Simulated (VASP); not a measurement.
Runs of VASP 6.6.1 on AgOs4. The structure is that of space group Im-3m (No. 229), or close to it. The cells are those of the table. 

| task | spin | cell | k mesh | cutoff (eV) | k mesh for the DOS | occupations for the DOS | gap on the mesh (eV) | pressure (GPa) |
| --- | --- | --- | --- | --- | --- | --- | --- | --- |
| relaxation of cell and atoms | off | relaxed from a = 4.633 Å, angles 109.5°, 5 atoms | 4 × 4 × 4 | 600 | - | - | - | 0.0 |
| relaxation of cell and atoms | off | relaxed from a = 4.932 Å, angles 109.5°, 5 atoms | 10 × 10 × 10 | 600 | - | - | - | -0.1 |
| single point | off | a = 4.633 Å, angles 109.5°, 5 atoms | 4 × 4 × 4 | 520 | - | - | none | 59.9 |
| single point | off | a = 4.932 Å, angles 109.5°, 5 atoms | 4 × 4 × 4 | 520 | - | - | none | -0.1 |
| single point | collinear, ferromagnetic start | a = 4.932 Å, angles 109.5°, 5 atoms | 4 × 4 × 4 | 520 | - | - | none | -0.1 |
| single point | off | a = 4.935 Å, angles 109.5°, 5 atoms | 10 × 10 × 10 | 520 | - | - | none | (a) |

Alike in all rows: level PBE; potentials or basis VASP PAW PBE potentials, release 64 (Ag, Os); smearing gaussian 0.1 eV.

Problem. Estimate the missing entries.

Solution. (a) -0.5.

Caveats: some runs use coarse meshes; spin-orbit coupling is left out, which moves the levels of the heavy elements; the bands computed are all filled at some k points, so no gap is given (some runs); the relaxation stopped at its first step, so nothing moved (some runs).

A k mesh can miss the band edges, and the runs leave out spin-orbit coupling on Ag, Os.

A gap of «none» marks levels without a gap at the run's occupations.

Wall times with 5 atoms in the input: PBE single point (4 runs), 21 s to 1.7 min each; PBE cell relaxation (2 runs), 1.9 to 4.4 min each. They ran on one MPI rank of Intel Xeon 6975P-C (Granite Rapids) or Intel Xeon Platinum 8488C (Sapphire Rapids). Launch command: `mpirun -np 1 vasp_std > vasp.out`. This isn't a like-for-like benchmark. The hosts were shared with other jobs, which can slow a run.

A second look at the settings:

There is a warning in the output of one of the VASP runs behind these results (AgOs4, PBE, 10×10×10 mesh):

```
Your highest band is occupied at some k-points! Unless you are
performing a calculation for an insulator or semiconductor, without
unoccupied bands, you have included TOO FEW BANDS!! Please increase
the parameter NBANDS in file INCAR to ensure that the highest band
is unoccupied at all k-points. It is always recommended to include
a few unoccupied bands to accelerate the convergence of
molecular-dynamics runs (even for insulators or semiconductors),
since the presence of unoccupied bands improves wavefunction
prediction and helps to suppress 'band-crossings'.
```

With 25 bands the highest one wasn't always empty. A run without an empty band can't tell whether further states should be occupied, and if they should, its results are off.

The run was repeated with this line in the INCAR, and nothing else changed:

```
NBANDS = 35
```

The warning no longer appears.

|  | first run | second run |
| --- | --- | --- |
| relaxed length of the first cell vector (Å) | 4.932 | 4.932 |

Neither relaxation moved away from the input cell, so their agreement says little.

Both runs used VASP 6.6.1, the later one in a build with local bug fixes. The second took 108 s on one core of an Intel Xeon 6975P-C, on a shared host.
